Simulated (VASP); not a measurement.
# HfS2: quasiparticle gap under strain, part 4 of 5

How does the quasiparticle gap of HfS2 follow strain, and does the starting functional get the slope right? The cell is of the CdI2 type, one of the forms listed for this formula. The start is a computed cell from the Materials Project.

VASP 6.6.1, plane waves and PAW; the level of theory is named at each step.

So far, quasiparticle gap on the mesh (eV): step 5 (G0W0) 2.33. Also gap on the k-mesh (eV): step 4 (empty bands) 1.16; step 6 (ground state of a strained cell, scale 0.98) 0.977.

**8. G0W0, scale 0.98**

This step: G0W0 on PBE; plane waves and PAW (Hf_sv_GW, S_GW) (VASP 6.6.1).

G0W0 on the strained cell, with unchanged settings.

File INCAR:

```
SYSTEM = HfS2
PREC = Accurate
ENCUT = 330
ISMEAR = 0
SIGMA = 0.01
LREAL = .FALSE.
GGA = PE
NBANDS = 296
LASPH = .TRUE.
ALGO = EVGW0
NELMGW = 1
ENCUTGW = 150
NOMEGA = 48
PRECFOCK = Fast
NBANDSGW = 24
LWAVE = .FALSE.
LCHARG = .FALSE.
```

File POSCAR:

```
HfS2
1.0
    3.5668708964      0.0000000000      0.0000000000
   -1.7834354482      3.0890008083      0.0000000000
    0.0000000000      0.0000000000      6.0555624700
Hf S
1 2
Direct
    0.0000000000      0.0000000000      0.0000000000
    0.3333333333      0.6666666667      0.2388795108
    0.6666666667      0.3333333333      0.7611204892
```

File KPOINTS:

```
Automatic mesh
0
Gamma
6 6 4
0 0 0
```

Potentials, in the order of the species: Hf_sv_GW and S_GW (PBE family, release 64).

The run is started by

```bash
mpirun -np 8 vasp_std
```

Log:

```text
[banner, memory and clock lines left out]
running    8 mpi-ranks, on    1 nodes
[...]
[... a notice as in an earlier step ...]

 [... a notice as in an earlier step ...]

 LDA part: xc-table for (Slater+PW92), standard interpolation
 found WAVECAR, reading the header
 POSCAR, INCAR and KPOINTS ok, starting setup
[...]
reading WAVECAR
 the WAVECAR file was read successfully
 initial charge from wavefunction
 available memory per node:     86.96 GB, setting MAXMEM to     89048

 The Fermi energy was updated, please check that it is located mid-gap
 values below the HOMO (VB) or above the LUMO (CB) will cause erroneous energies
 E-fermi :   5.0790

 calculate exact exchange contribution
 the WAVEDER file was read successfully
 [... a notice as in an earlier step ...]

energies w=
    0.000    0.000    0.929    0.000    1.855    0.000    2.773    0.000
    3.680    0.000    4.575    0.000    5.454    0.000    6.318    0.000
    7.165    0.000    7.996    0.000    8.813    0.000    9.616    0.000
[...]
total number of BLAS operations      28105.76 Gflops
NQ=  20    0.3333    0.0000    0.5000,
|.........|.........|.........|.........|.........|.........|.........|.........
[... 15 lines left out ...]
|.........|.........|.........|.........|.........|.........|.........|.........
 performed      56623000 updates of chi_q(r,r)
 total number of BLAS operations      35294.70 Gflops
 resolving degeneracies of screened two electron integrals

 calculate QP shifts <psi_nk| G(iteration)W_0 |psi_nk>: iteration 1
 entering main loop
```

It took 15 min on 8 MPI ranks of AMD EPYC 7R43, shared host; peak memory 2.9 GiB; 2 h of CPU time.

From OUTCAR (step 8):

```text
 QP shifts <psi_nk| G(iteration)W_0 |psi_nk>: iteration 1
 for sc-GW calculations column KS-energies equals QP-energies in previous step
 and V_xc(KS)=  KS-energies - (<T + V_ion + V_H > + <T+V_H+V_ion>^1  + <V_x>^1)
 k-point   1 :       0.0000    0.0000    0.0000
  band No.  KS-energies  QP-energies   sigma(KS)   V_xc(KS)     V^pw_x(r,r')   Z            occupation Imag(sigma)
    ...
      9       1.8095       1.0471     -14.4237     -13.4101     -16.6443       0.7522       2.0000       0.3993
     10       4.4067       3.6600     -14.3862     -13.4026     -15.8278       0.7591       2.0000       0.2556
     11       4.5907       3.8770     -14.7055     -13.7711     -16.0032       0.7639       2.0000       0.2286
     12       4.5907       3.8770     -14.7055     -13.7711     -16.0032       0.7639       2.0000       0.2286
     13       6.6053       7.2024     -12.2472     -13.0166      -7.8850       0.7760       0.0000      -0.3217
     14       6.6053       7.2024     -12.2472     -13.0166      -7.8850       0.7760       0.0000      -0.3217
     15       7.1480       7.6910     -11.7493     -12.4533      -7.2868       0.7715       0.0000      -0.3597
     16      10.1745      10.8939     -12.8558     -13.7858      -8.5047       0.7736       0.0000      -0.3677
    ...

[... 2 parts as in an earlier step ...]

[... 1 further part left out ...]
[key lines of the parts left out:]
E-fermi :   5.0790
```

The gap is now 2.103 eV, -231 meV against the unstrained cell. Spin-orbit coupling is left out. VASP warns that the automatic setting of its frequency mesh failed and advises more k points, so the value is in doubt.

**9. Ground state of a strained cell, scale 0.99**

This step: PBE; plane waves and PAW (Hf_sv_GW, S_GW) (VASP 6.6.1).

The two in-plane lattice vectors are scaled by 0.99, at the same cutoff, mesh and band count, and the chain is run again.

File INCAR:

```
SYSTEM = HfS2
PREC = Accurate
ENCUT = 330
EDIFF = 1E-08
NELM = 100
ISMEAR = 0
SIGMA = 0.01
LREAL = .FALSE.
ALGO = Normal
GGA = PE
NBANDS = 18
LASPH = .TRUE.
LORBIT = 11
LWAVE = .TRUE.
LCHARG = .FALSE.
KPAR = 8
```

File POSCAR:

```
HfS2
1.0
    3.6032675382      0.0000000000      0.0000000000
   -1.8016337691      3.1205212247      0.0000000000
    0.0000000000      0.0000000000      6.0555624700
Hf S
1 2
Direct
    0.0000000000      0.0000000000      0.0000000000
    0.3333333333      0.6666666667      0.2388795108
    0.6666666667      0.3333333333      0.7611204892
```

KPOINTS is that of step 8.

The run is started by

```bash
mpirun -np 8 vasp_std
```

Log:

```text
[... set-up lines as in an earlier step ...]
 entering main loop
       N       E                     dE             d eps       ncg     rms          rms(c)
DAV:   1     0.129269799066E+03    0.12927E+03   -0.92850E+03   888   0.848E+02
DAV:   2    -0.203786904343E+02   -0.14965E+03   -0.14571E+03  1140   0.232E+02
DAV:   3    -0.281997669442E+02   -0.78211E+01   -0.78045E+01  1210   0.593E+01
DAV:   4    -0.284084792733E+02   -0.20871E+00   -0.20867E+00  1386   0.741E+00
[...]
DAV:  16    -0.256605777521E+02    0.22019E-07   -0.92422E-08  1128   0.175E-03    0.143E-03
DAV:  17    -0.256605777919E+02   -0.39799E-07   -0.16564E-08   966   0.783E-04    0.315E-03
DAV:  18    -0.256605777981E+02   -0.62496E-08   -0.79352E-10   646   0.166E-04
   1 F= -.25660578E+02 E0= -.25660578E+02  d E =-.204741E-56
 writing wavefunctions
```

Elapsed: 9.8 s, on 8 MPI ranks; peak memory 1.1 GiB; 72 s of CPU time.

From OUTCAR (step 9):

```text
  Total        1.1690766      1.1690766      0.7980401      0.0000000      0.0000000     -0.0000000
  in kB       27.5090384     27.5090384     18.7783389      0.0000000      0.0000000     -0.0000000
  external PRESSURE =      24.5988052 kB  Pullay stress =       0.0000000 kB

 POSITION                                       TOTAL-FORCE (eV/Angst)
 -----------------------------------------------------------------------------------
      0.00000      0.00000      0.00000         0.000000      0.000000     -0.000000
     -0.00000      2.08035      1.44655        -0.000000      0.000000      0.211516
      1.80163      1.04017      4.60901         0.000000     -0.000000     -0.211516
 -----------------------------------------------------------------------------------
    total drift:                               -0.000000     -0.000000     -0.000000

  FREE ENERGIE OF THE ION-ELECTRON SYSTEM (eV)
  ---------------------------------------------------
  free  energy   TOTEN  =       -25.6605777981 eV

  energy  without entropy=      -25.6605777981  energy(sigma->0) =      -25.66057780

[... 1 part as in an earlier step ...]

[... 2 further parts left out ...]
[key lines of the parts left out:]
E-fermi :   4.4661
```

The run ends at a pressure of 2.46 GPa, with forces up to 0.21 eV/Å.

**10. Empty bands, scale 0.99**

The empty bands are made again, for the run that follows.

File INCAR:

```
SYSTEM = HfS2
PREC = Accurate
ENCUT = 330
ISMEAR = 0
SIGMA = 0.01
LREAL = .FALSE.
GGA = PE
NBANDS = 296
LASPH = .TRUE.
ALGO = Exact
NELM = 1
LWAVE = .TRUE.
LCHARG = .FALSE.
LOPTICS = .TRUE.
NEDOS = 1000
CSHIFT = 0.1
```

POSCAR is that of step 9.

KPOINTS is that of step 9.

The run is started by

```bash
mpirun -np 8 vasp_std
```

Log:

```text
[... set-up lines as in an earlier step ...]
 entering main loop
       N       E                     dE             d eps       ncg     rms          rms(c)
DIA:   1    -0.256605777966E+02   -0.25661E+02    0.00000E+00     0   0.000E+00
   1 F= -.25660578E+02 E0= -.25660578E+02  d E =-.145905E-28
 writing wavefunctions
 optical routines
 imaginary and real dielectric function
 recalculating local potential from charge density
 direction            1
 direction            2
 direction            3
```

Wall time 18 s (8 MPI ranks); peak memory 1.3 GiB.

Parts of OUTCAR (step 10):

```text
  Total        1.1690768      1.1690768      0.7981132      0.0000000      0.0000000      0.0000000
  in kB       27.5090438     27.5090438     18.7800576      0.0000000      0.0000000      0.0000000
  external PRESSURE =      24.5993817 kB  Pullay stress =       0.0000000 kB

 POSITION                                       TOTAL-FORCE (eV/Angst)
 -----------------------------------------------------------------------------------
      0.00000      0.00000      0.00000         0.000000      0.000000      0.000000
     -0.00000      2.08035      1.44655         0.000000      0.000000      0.211508
      1.80163      1.04017      4.60901        -0.000000      0.000000     -0.211508
 -----------------------------------------------------------------------------------
    total drift:                               -0.000000     -0.000000     -0.000000

  FREE ENERGIE OF THE ION-ELECTRON SYSTEM (eV)
  ---------------------------------------------------
  free  energy   TOTEN  =       -25.6605777966 eV

  energy  without entropy=      -25.6605777966  energy(sigma->0) =      -25.66057780

[... 2 parts as in an earlier step ...]

[... 1 further part left out ...]
[key lines of the parts left out:]
E-fermi :   4.4315
```

**11. G0W0, scale 0.99**

This step: G0W0 on PBE; plane waves and PAW (Hf_sv_GW, S_GW) (VASP 6.6.1).

File INCAR:

```
SYSTEM = HfS2
PREC = Accurate
ENCUT = 330
ISMEAR = 0
SIGMA = 0.01
LREAL = .FALSE.
GGA = PE
NBANDS = 296
LASPH = .TRUE.
ALGO = EVGW0
NELMGW = 1
ENCUTGW = 150
NOMEGA = 48
PRECFOCK = Fast
NBANDSGW = 24
LWAVE = .FALSE.
LCHARG = .FALSE.
```

POSCAR is that of step 10.

KPOINTS is that of step 10.

The run is started by

```bash
mpirun -np 8 vasp_std
```

Log:

```text
[banner, memory and clock lines left out]
running    8 mpi-ranks, on    1 nodes
[...]
[... a notice as in an earlier step ...]

 [... a notice as in an earlier step ...]

 LDA part: xc-table for (Slater+PW92), standard interpolation
 found WAVECAR, reading the header
 POSCAR, INCAR and KPOINTS ok, starting setup
[...]
reading WAVECAR
 the WAVECAR file was read successfully
 initial charge from wavefunction
 available memory per node:     93.45 GB, setting MAXMEM to     95694

 The Fermi energy was updated, please check that it is located mid-gap
 values below the HOMO (VB) or above the LUMO (CB) will cause erroneous energies
 E-fermi :   4.8930

 calculate exact exchange contribution
 the WAVEDER file was read successfully
 [... a notice as in an earlier step ...]

energies w=
    0.000    0.000    0.930    0.000    1.857    0.000    2.776    0.000
    3.684    0.000    4.579    0.000    5.459    0.000    6.324    0.000
    7.172    0.000    8.004    0.000    8.822    0.000    9.626    0.000
[...]
total number of BLAS operations      29475.62 Gflops
NQ=  20    0.3333   -0.0000    0.5000,
|.........|.........|.........|.........|.........|.........|.........|.........
[... 7 lines left out ...]
|.........|.........|.........|.........|.........|.........|.........|.........
 performed      51990000 updates of chi_q(r,r)
 total number of BLAS operations      33998.71 Gflops
[... 3 lines left out ...]
 total number of BLAS operations      35870.50 Gflops
NQ=  24    0.3333    0.3333    0.5000,
|.........|.........|.........|.........|.........|.........|.........|.........
 performed      56623000 updates of chi_q(r,r)
 total number of BLAS operations      36936.60 Gflops
 resolving degeneracies of screened two electron integrals

 calculate QP shifts <psi_nk| G(iteration)W_0 |psi_nk>: iteration 1
 entering main loop
```

Run time: 14 min. Hardware: 8 MPI ranks; peak memory 3 GiB; 1.9 h of CPU time.

Parts of OUTCAR (step 11):

```text
 QP shifts <psi_nk| G(iteration)W_0 |psi_nk>: iteration 1
 for sc-GW calculations column KS-energies equals QP-energies in previous step
 and V_xc(KS)=  KS-energies - (<T + V_ion + V_H > + <T+V_H+V_ion>^1  + <V_x>^1)
 k-point   1 :       0.0000    0.0000    0.0000
  band No.  KS-energies  QP-energies   sigma(KS)   V_xc(KS)     V^pw_x(r,r')   Z            occupation Imag(sigma)
    ...
      9       1.6341       0.8634     -14.3732     -13.3472     -16.5836       0.7512       2.0000       0.4021
     10       4.2528       3.5028     -14.3657     -13.3769     -15.7997       0.7584       2.0000       0.2567
     11       4.3561       3.6332     -14.6670     -13.7203     -15.9760       0.7636       2.0000       0.2318
     12       4.3561       3.6332     -14.6670     -13.7203     -15.9760       0.7636       2.0000       0.2318
     13       6.3882       6.9947     -12.1763     -12.9593      -7.8096       0.7746       0.0000      -0.3264
     14       6.3882       6.9947     -12.1763     -12.9593      -7.8096       0.7746       0.0000      -0.3264
     15       6.9725       7.5236     -11.7411     -12.4568      -7.2546       0.7701       0.0000      -0.3681
     16       9.9017      10.6283     -12.8268     -13.7672      -8.4959       0.7727       0.0000      -0.3700
    ...

[... 2 parts as in an earlier step ...]

[... 1 further part left out ...]
[key lines of the parts left out:]
E-fermi :   4.8930
```

The gap is now 2.223 eV, -111 meV against the unstrained cell. Spin-orbit coupling is left out. VASP warns that the automatic setting of its frequency mesh failed and advises more k points, so the value is in doubt.

**12. Ground state of a strained cell, scale 1.01**

This step: PBE; plane waves and PAW (Hf_sv_GW, S_GW) (VASP 6.6.1).

The two in-plane lattice vectors are scaled by 1.01, at the same cutoff, mesh and band count, and the chain is run again.

File INCAR:

```
SYSTEM = HfS2
PREC = Accurate
ENCUT = 330
EDIFF = 1E-08
NELM = 100
ISMEAR = 0
SIGMA = 0.01
LREAL = .FALSE.
ALGO = Normal
GGA = PE
NBANDS = 18
LASPH = .TRUE.
LORBIT = 11
LWAVE = .TRUE.
LCHARG = .FALSE.
KPAR = 8
```

File POSCAR:

```
HfS2
1.0
    3.6760608218      0.0000000000      0.0000000000
   -1.8380304109      3.1835620575      0.0000000000
    0.0000000000      0.0000000000      6.0555624700
Hf S
1 2
Direct
    0.0000000000      0.0000000000      0.0000000000
    0.3333333333      0.6666666667      0.2388795108
    0.6666666667      0.3333333333      0.7611204892
```

KPOINTS is that of step 11.

The run is started by

```bash
mpirun -np 8 vasp_std
```

Log:

```text
[... set-up lines as in an earlier step ...]
 entering main loop
       N       E                     dE             d eps       ncg     rms          rms(c)
DAV:   1     0.131664258954E+03    0.13166E+03   -0.92874E+03   864   0.852E+02
DAV:   2    -0.203408672370E+02   -0.15201E+03   -0.14995E+03  1144   0.231E+02
DAV:   3    -0.284172883891E+02   -0.80764E+01   -0.80600E+01  1156   0.606E+01
DAV:   4    -0.286369077678E+02   -0.21962E+00   -0.21957E+00  1440   0.758E+00
[...]
DAV:  16    -0.256772163793E+02   -0.48007E-07   -0.20466E-07  1156   0.262E-03    0.536E-04
DAV:  17    -0.256772164044E+02   -0.25110E-07   -0.12145E-08   908   0.718E-04    0.241E-03
DAV:  18    -0.256772164116E+02   -0.72387E-08   -0.63266E-09   666   0.449E-04
   1 F= -.25677216E+02 E0= -.25677216E+02  d E =-.481246E-63
 writing wavefunctions
```

The job ended after 8.8 s (8 MPI ranks; peak memory 1.2 GiB; 64 s of CPU time).

Parts of OUTCAR (step 12):

```text
  Total       -0.8912607     -0.8912607     -0.3613009     -0.0000000      0.0000000      0.0000000
  in kB      -20.1495258    -20.1495258     -8.1682531     -0.0000000      0.0000000      0.0000000
  external PRESSURE =     -16.1557682 kB  Pullay stress =       0.0000000 kB

 POSITION                                       TOTAL-FORCE (eV/Angst)
 -----------------------------------------------------------------------------------
      0.00000      0.00000      0.00000        -0.000000      0.000000      0.000000
     -0.00000      2.12237      1.44655         0.000000     -0.000000     -0.190039
      1.83803      1.06119      4.60901        -0.000000      0.000000      0.190039
 -----------------------------------------------------------------------------------
    total drift:                               -0.000000     -0.000000      0.000000

  FREE ENERGIE OF THE ION-ELECTRON SYSTEM (eV)
  ---------------------------------------------------
  free  energy   TOTEN  =       -25.6772164116 eV

  energy  without entropy=      -25.6772164116  energy(sigma->0) =      -25.67721641

[... 1 part as in an earlier step ...]

[... 2 further parts left out ...]
[key lines of the parts left out:]
E-fermi :   4.0721
```

The run ends at a pressure of -1.62 GPa, with forces up to 0.19 eV/Å.

**13. Empty bands, scale 1.01**

The empty bands are made again, for the run that follows.

File INCAR:

```
SYSTEM = HfS2
PREC = Accurate
ENCUT = 330
ISMEAR = 0
SIGMA = 0.01
LREAL = .FALSE.
GGA = PE
NBANDS = 296
LASPH = .TRUE.
ALGO = Exact
NELM = 1
LWAVE = .TRUE.
LCHARG = .FALSE.
LOPTICS = .TRUE.
NEDOS = 1000
CSHIFT = 0.1
```

POSCAR is that of step 12.

KPOINTS is that of step 12.

The run is started by

```bash
mpirun -np 8 vasp_std
```

Log:

```text
[... set-up lines as in an earlier step ...]
 entering main loop
       N       E                     dE             d eps       ncg     rms          rms(c)
DIA:   1    -0.256772164070E+02   -0.25677E+02    0.00000E+00     0   0.000E+00
   1 F= -.25677216E+02 E0= -.25677216E+02  d E =-.232676E-24
 writing wavefunctions
 optical routines
 imaginary and real dielectric function
 recalculating local potential from charge density
 direction            1
 direction            2
 direction            3
```

Run time: 17 s. Hardware: 8 MPI ranks; peak memory 1.4 GiB; 2.1 min of CPU time.

From OUTCAR (step 13):

```text
  Total       -0.8912678     -0.8912678     -0.3608566     -0.0000000      0.0000000     -0.0000000
  in kB      -20.1496870    -20.1496870     -8.1582082     -0.0000000      0.0000000     -0.0000000
  external PRESSURE =     -16.1525274 kB  Pullay stress =       0.0000000 kB

 POSITION                                       TOTAL-FORCE (eV/Angst)
 -----------------------------------------------------------------------------------
      0.00000      0.00000      0.00000        -0.000000      0.000000      0.000000
     -0.00000      2.12237      1.44655        -0.000000      0.000000     -0.190072
      1.83803      1.06119      4.60901         0.000000      0.000000      0.190072
 -----------------------------------------------------------------------------------
    total drift:                               -0.000000     -0.000000     -0.000000

  FREE ENERGIE OF THE ION-ELECTRON SYSTEM (eV)
  ---------------------------------------------------
  free  energy   TOTEN  =       -25.6772164070 eV

  energy  without entropy=      -25.6772164070  energy(sigma->0) =      -25.67721641

[... 2 parts as in an earlier step ...]

[... 1 further part left out ...]
[key lines of the parts left out:]
E-fermi :   4.0239
```

**Rerun on a finer frequency grid**

The main run discussed here is from an earlier part, so its input isn't shown above.

Before these numbers are used, one warning in the log of the run of G0W0 on PBE for HfS2 with 296 bands and a gap of 2.334 eV needs an answer:

```text
|     Automatic setting of frequency mesh for GW failed. Frequency mesh       |
|     properly not suitable for determining QP energies. Consider             |
|     increasing number of kpoints.                                           |
```

With NOMEGA = 48 and the range left to VASP, the grid reaches 352 eV, and near 10 eV its points lie 0.79 eV apart. Its first step, 0.93 eV, is too large beside a starting gap of 1.16 eV. The warning suggests more k points, but the grid itself can be refined on the same mesh. Unless CSHIFT is set, fewer frequencies also mean a wider broadening of the response, and a wide broadening shifts the quasiparticle levels.

The rerun takes more frequencies, sets the end of the grid's dense part (OMEGAMAX), and fixes CSHIFT so that grid and broadening can be tested one at a time. After a fresh ground state and empty bands, the GW step runs with these changes:

```diff
-NOMEGA = 48
+NOMEGA = 384
+MAXMEM = 1400
+OMEGAMAX = 30
+CSHIFT = 0.2
```

MAXMEM only caps each rank's memory. The series that tests it:

| run | NOMEGA | OMEGAMAX (eV) | CSHIFT (eV) | spacing near 10 eV (eV) | grid warning | gap (eV) | wall time |
| --- | --- | --- | --- | --- | --- | --- | --- |
| first run | 48 | default | default | 0.79 | yes | 2.334 | 28 min |
| the same again | 48 | default | default | 0.79 | yes | 2.334 | 9.8 min |
| test | 192 | 30 | 0.4 | 0.31 | no | 2.143 | 11 min |
| test | 192 | 30 | 0.2 | 0.31 | no | 2.123 | 11 min |
| rerun | 384 | 30 | 0.2 | 0.15 | no | 2.120 | 14 min |

Doubling the grid from 192 to 384 points moves the gap by 2 meV, and the warning is gone. Halving the broadening from 0.4 to 0.2 eV moves it by 20 meV. The rerun is thus converged in the frequency integration to about 0.02 eV. Differences are taken before rounding. The first run was on 8 MPI ranks of AMD EPYC 7R43 (Zen 3), shared host. The new runs used another build of VASP 6.6.1, on 8 MPI ranks of AMD EPYC (Zen 4) in a virtual machine, shared host.

Each of these GW runs was repeated in this way:

| run | first gap (eV) | rerun (eV) | change (eV) | direct gap (eV) | NOMEGA | last doubling (eV) | wall time, on various hosts |
| --- | --- | --- | --- | --- | --- | --- | --- |
| G0W0 on PBE, first cell vector 3.640 Å | 2.334 | 2.120 | -0.214 | 3.185 → 2.943 | 48 → 384 | -0.002 | 28 min (8 ranks) → 14 min (8 ranks) |
| G0W0 on PBE, first cell vector 3.567 Å (step 8) | 2.103 | 1.894 | -0.209 | 3.129 → 2.890 | 48 → 384 | -0.001 | 15 min (8 ranks) → 12 min (8 ranks) |
| G0W0 on PBE, first cell vector 3.603 Å (step 11) | 2.223 | 2.011 | -0.211 | 3.159 → 2.919 | 48 → 384 | -0.002 | 14 min (8 ranks) → 13 min (8 ranks) |

The coarse grids put every gap about 0.21 eV too high. The reruns' values replace them. Differences between these gaps change by up to 0.005 eV. Anything else that rests on VASP's first quasiparticle levels still carries the first grid's error. Convergence in the bands, the response cutoff and the k mesh is a separate matter, which this test doesn't settle.

(Continued in part 5 of 5.)

[Lines on the potential files, build, host, timing and source positions are cut from VASP's logs without a mark.]

[Logs are printed without paths, hosts, clocks, repeated set-up lines and the standing remarks that a program may print on its own settings, such as how far it seeks lower states.]

[Hosts, paths, dates, database ids (printed as entryN), source tags and the programs' standing remarks are cut or masked in the printed files.]

[Pressures printed for these runs are not shown converged in the cutoff: they can be off by several GPa and have the wrong sign.]

[In band tables of VASP the shares of atoms and orbitals are scaled to a sum of 1 inside the atoms' spheres.]
